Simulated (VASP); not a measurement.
# Ir5Ru (P-3m1) in VASP: notebook

Runs on Ir5Ru. Level: PBE. Tasks: single point, relaxation of shape and atoms at fixed volume.

Everything below comes from runs of VASP 6.6.1. Logs are shortened: lines on timing, memory, paths and dates and some standing lists are left out, and cuts for length are marked.

## (1) The cell of the first run

Symmetry: P-3m1, No. 164, trigonal system. The conventional cell has a = 2.815 Å, b = 2.815 Å, c = 13.827 Å, α = 90.00°, β = 90.00°, γ = 120.00°. Ru (site symmetry -3m) has 6 Ir at 2.79 Å and 6 Ru at 2.81 Å within 3.7 Å. Ir (site symmetry 3m) has 12 Ir at 2.81 to 2.86 Å within 3.7 Å. Within 3.7 Å of Ir (site symmetry 3m) lie 3 Ru at 2.79 Å and 9 Ir at 2.81 to 2.86 Å. Within 3.7 Å of Ir (site symmetry -3m) lie 12 Ir at 2.81 to 2.82 Å.

## (2) Single point, PBE (15.81 Å³/atom)

File INCAR:

```
ALGO     = Fast           # electronic algorithm
EDIFF    = 1E-7           # SCF threshold, eV
ENCUT    = 520            # plane-wave cutoff, eV
GGA      = PE             # functional
ISIF     = 2              # what is computed and relaxed
ISMEAR   = 0              # smearing method
LASPH    = T              # aspherical terms in the spheres
LCHARG   = F              # write CHGCAR
LREAL    = F              # projectors in reciprocal space
LWAVE    = F              # write WAVECAR
NBANDS   = 38             # bands
NELM     = 80             # most SCF steps
PREC     = Accurate       # precision mode
SIGMA    = 0.1            # smearing width, eV
```

File KPOINTS:

```
k-points
0
Gamma
  18 18 4
```

File POSCAR:

```
Ir5Ru
1.0
    2.8149250301      0.0000000299      0.0000000000
   -1.4074625410      2.4377965709      0.0000000000
    0.0000000000      0.0000000000     13.8269429513
Ru Ir
1 5
Direct
    0.0000000000      0.0000000000      0.5000000000
    0.3333333333      0.6666666667      0.8336452944
    0.6666666667      0.3333333333      0.6635696834
    0.3333333333      0.6666666667      0.3364303166
    0.6666666667      0.3333333333      0.1663547056
    0.0000000000      0.0000000000      0.0000000000
```

Potentials or basis: VASP PAW PBE potentials, release 64 (Ru_pv, Ir).

Started as:

```sh
$ cat potpaw_PBE.64/Ru_pv/POTCAR potpaw_PBE.64/Ir/POTCAR > POTCAR
$ mpirun -np 1 vasp_std > vasp.out
```

OUTCAR:

```text
EDIFF = 1E-7
   ENCUT = 520
   GGA = PE
   ISIF = 2
   ISMEAR = 0
   LASPH = T
   LREAL = F
   NELM = 80
   PREC = Accurate

 ion  position               nearest neighbor table
   1  0.000  0.000  0.500-   3 2.79   4 2.79   3 2.79   4 2.79   3 2.79   4 2.79
   2  0.333  0.667  0.834-   6 2.82   6 2.82   6 2.82   3 2.86   3 2.86   3 2.86
   3  0.667  0.333  0.664-   1 2.79   1 2.79   1 2.79   2 2.86   2 2.86   2 2.86
   4  0.333  0.667  0.336-   1 2.79   1 2.79   1 2.79   5 2.86   5 2.86   5 2.86
   5  0.667  0.333  0.166-   6 2.82   6 2.82   6 2.82   4 2.86   4 2.86   4 2.86
   6  0.000  0.000  0.000-   2 2.82   5 2.82   5 2.82   2 2.82   5 2.82   2 2.82

  LATTYP: Found a hexagonal cell.
 ALAT       =     2.8149250301
 C/A-ratio  =     4.9120110850

  Lattice vectors:

 A1 = (   2.8149250301,   0.0000000299,   0.0000000000)
 A2 = (  -1.4074625410,   2.4377965709,   0.0000000000)
 A3 = (   0.0000000000,   0.0000000000,  13.8269429513)

Analysis of symmetry for initial positions (statically):
=====================================================================
 Subroutine PRICEL returns:
 Original cell was already a primitive cell.

 Routine SETGRP: Setting up the symmetry group for a
 hexagonal supercell.

 Subroutine GETGRP returns: Found 12 space group operations
 (whereof 12 operations were pure point group operations)
 out of a pool of 24 trial point group operations.

The static configuration has the point symmetry D_3d.

Analysis of symmetry for dynamics (positions and initial velocities):
=====================================================================
 Subroutine PRICEL returns:
 Original cell was already a primitive cell.

 Routine SETGRP: Setting up the symmetry group for a
 hexagonal supercell.

 Subroutine GETGRP returns: Found 12 space group operations
 (whereof 12 operations were pure point group operations)
 out of a pool of 24 trial point group operations.

The dynamic configuration has the point symmetry D_3d.

 Subroutine INISYM returns: Found 12 space group operations
 (whereof 12 operations are pure point group operations),
 and found     1 'primitive' translations

----------------------------------------------------------------------------------------

                                     Primitive cell

  volume of cell :      94.8835

  direct lattice vectors                    reciprocal lattice vectors
[... 92 lines left out ...]
   LASPH  =      T    aspherical Exc in radial PAW
   ENCUT  =  520.0 eV  38.22 Ry    6.18 a.u.   5.23  5.23 25.71*2*pi/ulx,y,z
   NELM   =     80;   NELMIN=  2; NELMDL= -5     # of ELM steps
   EDIFF  = 0.1E-06   stopping-criterion for ELM
   LREAL  =      F    real-space projection
   EDIFFG = 0.1E-05   stopping-criterion for IOM
   NSW    =      0    number of steps for IOM
   IBRION =     -1    ionic relax: 0-MD 1-quasi-New 2-CG
   NFREE  =      0    steps in history (QN), initial steepest desc. (CG)
   ISIF   =      2    stress and relaxation
   ISYM   =      2    0-nonsym 1-usesym 2-fastsym
   POTIM  = 0.5000    time-step for ionic-motion
   TEBEG  =    0.0;   TEEND  =   0.0 temperature during run
   PSTRESS=    0.0 pullay stress
   NELECT =      59.0000    total number of electrons
   NUPDOWN=      -1.0000    fix difference up-down
   EMIN   =  10.00;   EMAX   =-10.00  energy-range for DOS
   EFERMI =   0.00;   METHOD = LEGACY
   ISMEAR =     0;   SIGMA  =   0.10  broadening in eV -4-tet -1-fermi 0-gaus
   EFERMI_NEDOS =   21; number of points for ismear=-14 and -15
   IALGO  =     68    algorithm
   IMIX   =      4    mixing-type and parameters
     AMIX     =   0.40;   BMIX     =  1.00
     AMIX_MAG =   1.60;   BMIX_MAG =  1.00
  volume/ion in A,a.u.               =      15.81       106.72
  Fermi-wavevector in a.u.,A,eV,Ry     =   1.397318  2.640549 26.565354  1.952498
  Thomas-Fermi vector in A             =   2.520586
   LORBIT       =      0    0 simple, 1 ext, 2 COOP (PROOUT), +10 PAW based schemes
   GGA     = PE    functional components
   LHFCALC =     F    Hartree Fock is set to
   AEXX    =    0.0000 exact exchange contribution
   IVDW    =     0    specifies the selected vdW correction
   LEPSILON=     F    determine dielectric tensor
   LRPA    =     F    only Hartree local field effects (RPA)
 non-spin polarized calculation
 RMM-DIIS sequential band-by-band and
 Gauss-broadening in eV      SIGMA  =   0.10
  energy-cutoff  :      520.00
  volume of cell :       94.88
 maximum number of plane-waves:      2596
 NGX is ok and might be reduce to    24
   NGX = 11   NGY = 11   NGZ = 51

 number of electron      59.0000003 magnetization

 Free energy of the ion-electron system (eV)
  ---------------------------------------------------
  ext. energy  EPLUGINS =         0.00000000
  ---------------------------------------------------
  free energy    TOTEN  =       -52.82216706 eV

  energy without entropy =      -52.79183272  energy(sigma->0) =      -52.80699989

 E-fermi :   8.8111     XC(G=0): -13.3098

 val. band max:        8.8068592676   @ k =   0.2222   0.0556   0.5000
 cond. band min:       8.8113028991   @ k =  -0.0556   0.3889   0.2500
 fundamental gap:      0.0044436315
 Fermi energy:         8.8110593079

 k-point     1 :       0.0000    0.0000    0.0000
  band No.  band energies     occupation
      1     -34.1602      2.00000
      2     -33.8123      2.00000
      3     -33.8123      2.00000
      4      -0.8694      2.00000
      5       0.0590      2.00000
      6       0.5226      2.00000
[... 973 lines left out ...]
     37      12.5336      0.00000
     38      13.4572      0.00000

 [... further k-points ...]
[... 5 lines left out ...]
  --------------------------------------------------------------------------------------
  -------------------------------------------------------------------------------------
  Total      -14.9947653    -14.9947653    -15.0087692      0.0000000     -0.0000000      0.0000000
  in kB     -253.1977174   -253.1977174   -253.4341844      0.0000000     -0.0000000      0.0000000
  external PRESSURE =    -253.2765397 kB  Pullay stress =       0.0000000 kB

 VOLUME and BASIS-vectors are now :
 -----------------------------------------------------------------------------
  energy-cutoff  :      520.00
  volume of cell :       94.88
      direct lattice vectors                 reciprocal lattice vectors
     2.814925030  0.000000030  0.000000000     0.355249246  0.205103253  0.000000000
    -1.407462541  2.437796571  0.000000000    -0.000000004  0.410206498  0.000000000
     0.000000000  0.000000000 13.826942951     0.000000000  0.000000000  0.072322566

 POSITION                                       TOTAL-FORCE (eV/Angst)
 -----------------------------------------------------------------------------------
      0.00000      0.00000      6.91347        -0.000000     -0.000000      0.000000
     -0.00000      1.62520     11.52677         0.000000     -0.000000      0.002894
      1.40746      0.81260      9.17514        -0.000000      0.000000     -0.014905
     -0.00000      1.62520      4.65180         0.000000     -0.000000      0.014905
      1.40746      0.81260      2.30018        -0.000000      0.000000     -0.002894
      0.00000      0.00000      0.00000        -0.000000     -0.000000      0.000000
 -----------------------------------------------------------------------------------
    total drift:                                0.000000     -0.000000      0.000000

  FREE ENERGIE OF THE ION-ELECTRON SYSTEM (eV)
  ---------------------------------------------------
  free  energy   TOTEN  =       -52.8221670634 eV

  energy  without entropy=      -52.7918327162  energy(sigma->0) =      -52.80699989
```

OSZICAR:

```text
N       E                     dE             d eps       ncg     rms          rms(c)
DAV:   1     0.637046831298E+03    0.63705E+03   -0.28208E+04 11480   0.155E+03
DAV:   2    -0.168399725943E+02   -0.65389E+03   -0.62740E+03 10608   0.483E+02
DAV:   3    -0.550512603465E+02   -0.38211E+02   -0.33578E+02 12784   0.116E+02
DAV:   4    -0.569155926071E+02   -0.18643E+01   -0.17970E+01 12648   0.255E+01
[... 12 lines left out ...]
RMM:  17    -0.528221667600E+02   -0.46549E-06   -0.21692E-05 14974   0.121E-02    0.104E-02
RMM:  18    -0.528221669368E+02   -0.17682E-06   -0.79524E-06 13545   0.521E-03    0.479E-03
RMM:  19    -0.528221668956E+02    0.41224E-07   -0.28021E-06  8761   0.292E-03    0.266E-03
RMM:  20    -0.528221669807E+02   -0.85100E-07   -0.13379E-06  6957   0.230E-03    0.151E-03
RMM:  21    -0.528221670634E+02   -0.82699E-07   -0.63355E-07  6130   0.169E-03
   1 F= -.52822167E+02 E0= -.52807000E+02  d E =-.303343E-01
```

stdout:

```text
POSCAR found type information on POSCAR RuIr
 POSCAR found :  2 types and       6 ions
 scaLAPACK will be used
 LDA part: xc-table for (Slater+PW92), standard interpolation
 POSCAR, INCAR and KPOINTS ok, starting setup
 FFT: planning ... GRIDC
 FFT: planning ... GRID_SOFT
 FFT: planning ... GRID
 WAVECAR not read
 entering main loop
```

It took 6.1 min on 1 thread of Intel Xeon 6975P-C (Granite Rapids), shared host; peak memory 0.54 GiB.

Results:

```
Free energy            : -52.8222 eV
Pressure               : -25.3 GPa
Largest force          : 0.015 eV/Å
Band gap on the k mesh : zero (an odd number of electrons rules out a gap without spin polarisation)
```

Forces in eV/Å, atoms in the order of the input:
```
Ru   0.000  0.000  0.000
Ir   0.000  0.000  0.003
Ir   0.000  0.000 -0.015
Ir   0.000  0.000  0.015
Ir   0.000  0.000 -0.003
Ir   0.000  0.000  0.000
```

Levels at points of the mesh, in eV from the Fermi level:
| k point | band 27 | band 28 | band 29 | band 30 | band 31 | band 32 |
| --- | --- | --- | --- | --- | --- | --- |
| (0.00, 0.00, 0.00) | -1.05 | -1.05 | -1.02 | -1.02 | -0.69 | -0.69 |
| (0.50, 0.00, 0.00) | 0.82 | 0.83 | 0.88 | 0.92 | 1.01 | 1.15 |
| (0.00, 0.00, 0.50) | -1.05 | -1.05 | -1.02 | -0.82 | -0.82 | -0.75 |
| (0.50, 0.00, 0.50) | 0.63 | 0.77 | 0.88 | 0.92 | 1.03 | 1.10 |

Caveat: the cell stands under tension; spin-orbit coupling is left out, which moves the levels of the heavy elements.

## (3) Relaxation of shape and atoms at fixed volume, PBE (15.24 Å³/atom)

This run uses another cell than the first one, of 15.24 Å³/atom.

File INCAR:

```
PREC     = Accurate       # precision mode
ENCUT    = 600            # plane-wave cutoff, eV
EDIFF    = 1E-6           # SCF threshold, eV
ISMEAR   = 0              # smearing method
SIGMA    = 0.1            # smearing width, eV
LREAL    = False          # projectors in reciprocal space
LASPH    = True           # aspherical terms in the spheres
NELM     = 80             # most SCF steps
ALGO     = Fast           # electronic algorithm
ISIF     = 4              # what is computed and relaxed
LWAVE    = False          # write WAVECAR
LCHARG   = False          # write CHGCAR
GGA      = PE             # functional
IBRION   = 2              # ionic algorithm
NSW      = 50             # ionic steps
EDIFFG   = -0.01          # ionic threshold
```

File KPOINTS:

```
Automatic mesh
0
Gamma
  18 18 4
```

File POSCAR:

```
Ir5Ru
1.0
    2.7808929917      0.0000000295      0.0000000000
   -1.3904465214      2.4083239613      0.0000000000
    0.0000000000      0.0000000000     13.6522571977
Ru Ir
1 5
Direct
    0.0000000000      0.0000000000      0.5000000000
    0.3333333333      0.6666666667      0.8332309970
    0.6666666667      0.3333333333      0.6637614792
    0.3333333333      0.6666666667      0.3362385208
    0.6666666667      0.3333333333      0.1667690030
    0.0000000000      0.0000000000      0.0000000000
```

Potentials or basis: VASP PAW PBE potentials, release 64 (Ru_pv, Ir).

Started as:

```sh
$ cat potpaw_PBE.64/Ru_pv/POTCAR potpaw_PBE.64/Ir/POTCAR > POTCAR
$ mpirun -np 1 vasp_std > vasp.out
```

Wall time 47 min (1 thread of Oxide Virtual Turin-like, shared host); peak memory 0.56 GiB.

The run converged. Its results:

```yaml
Free_energy: -53.2804 eV
Energy_gained_by_relaxing: 0.1 meV/atom
Ionic_steps: 2
Pressure_after_relaxing: -16.9 GPa
Largest_force_after_relaxing: 0.009 eV/Å
```

Forces in eV/Å, atoms in the order of the input:
```
Ru   0.000  0.000  0.000
Ir   0.000  0.000  0.009
Ir   0.000  0.000 -0.009
Ir   0.000  0.000  0.009
Ir   0.000  0.000 -0.009
Ir   0.000  0.000  0.000
```

The path:
```csv
step,energy change (eV),largest force (eV/Å),pressure (GPa),volume (Å³)
1,0.0000,0.0309,-16.87,91.43
2,-0.0003,0.0086,-16.86,91.43
```

Final structure:
```
CELL_PARAMETERS angstrom
2.78053 0.00000 0.00000
-1.39027 2.40801 0.00000
0.00000 0.00000 13.65581
ATOMIC_POSITIONS crystal
Ru 0.00000 0.00000 0.50000
Ir 0.33333 0.66667 0.83334
Ir 0.66667 0.33333 0.66365
Ir 0.33333 0.66667 0.33635
Ir 0.66667 0.33333 0.16666
Ir 0.00000 0.00000 0.00000
```

Levels at points of the mesh, in eV from the Fermi level:
```
           k point  band 25  band 26  band 27  band 28  band 29  band 30  band 31  band 32  band 33  band 34
(0.00, 0.00, 0.00)    -2.40    -2.40    -1.11    -1.11    -1.09    -1.09    -0.73    -0.73    -0.26    -0.16
(0.50, 0.00, 0.00)    -0.28     0.82     0.88     0.89     0.94     0.98     1.09     1.23     1.40     1.49
(0.00, 0.00, 0.50)    -2.39    -1.39    -1.11    -1.11    -1.10    -0.88    -0.88    -0.80    -0.80    -0.56
(0.50, 0.00, 0.50)    -0.07     0.42     0.68     0.83     0.94     0.99     1.10     1.17     1.45     1.93
```

Caveat: the highest band isn't always empty, so the run may have too few bands; spin-orbit coupling is left out, which moves the levels of the heavy elements.

Checking the settings:

There is a warning in the output of one of the VASP runs behind these results (Ir5Ru, PBE, 18×18×4 mesh):

```
Your highest band is occupied at some k-points! Unless you are
performing a calculation for an insulator or semiconductor, without
unoccupied bands, you have included TOO FEW BANDS!! Please increase
the parameter NBANDS in file INCAR to ensure that the highest band
is unoccupied at all k-points. It is always recommended to include
a few unoccupied bands to accelerate the convergence of
molecular-dynamics runs (even for insulators or semiconductors),
since the presence of unoccupied bands improves wavefunction
prediction and helps to suppress 'band-crossings'.
```

With 35 bands the highest one wasn't always empty. A run without an empty band can't tell whether further states should be occupied, and if they should, its results are off.

The run was repeated with this line in the INCAR, and nothing else changed:

```
NBANDS = 49
```

The warning no longer appears.

|  | first run | second run |
| --- | --- | --- |
| energy per atom, σ → 0 (eV) | -8.8777 | -8.8777 |
| volume per atom, which ISIF = 4 holds fixed (Å³) | 15.24 | 15.24 |
| relaxed length of the first cell vector (Å) | 2.781 | 2.781 |
| relaxed length of the third cell vector (Å) | 13.656 | 13.656 |

Here the values hardly move, which could only be known by checking. The table's cell vectors are those of the input file, which needn't be the axes named or drawn above.

Both runs used VASP 6.6.1, the later one in a build with local bug fixes. The second took 12 min on one core of an Intel Xeon 6975P-C, on a shared host.
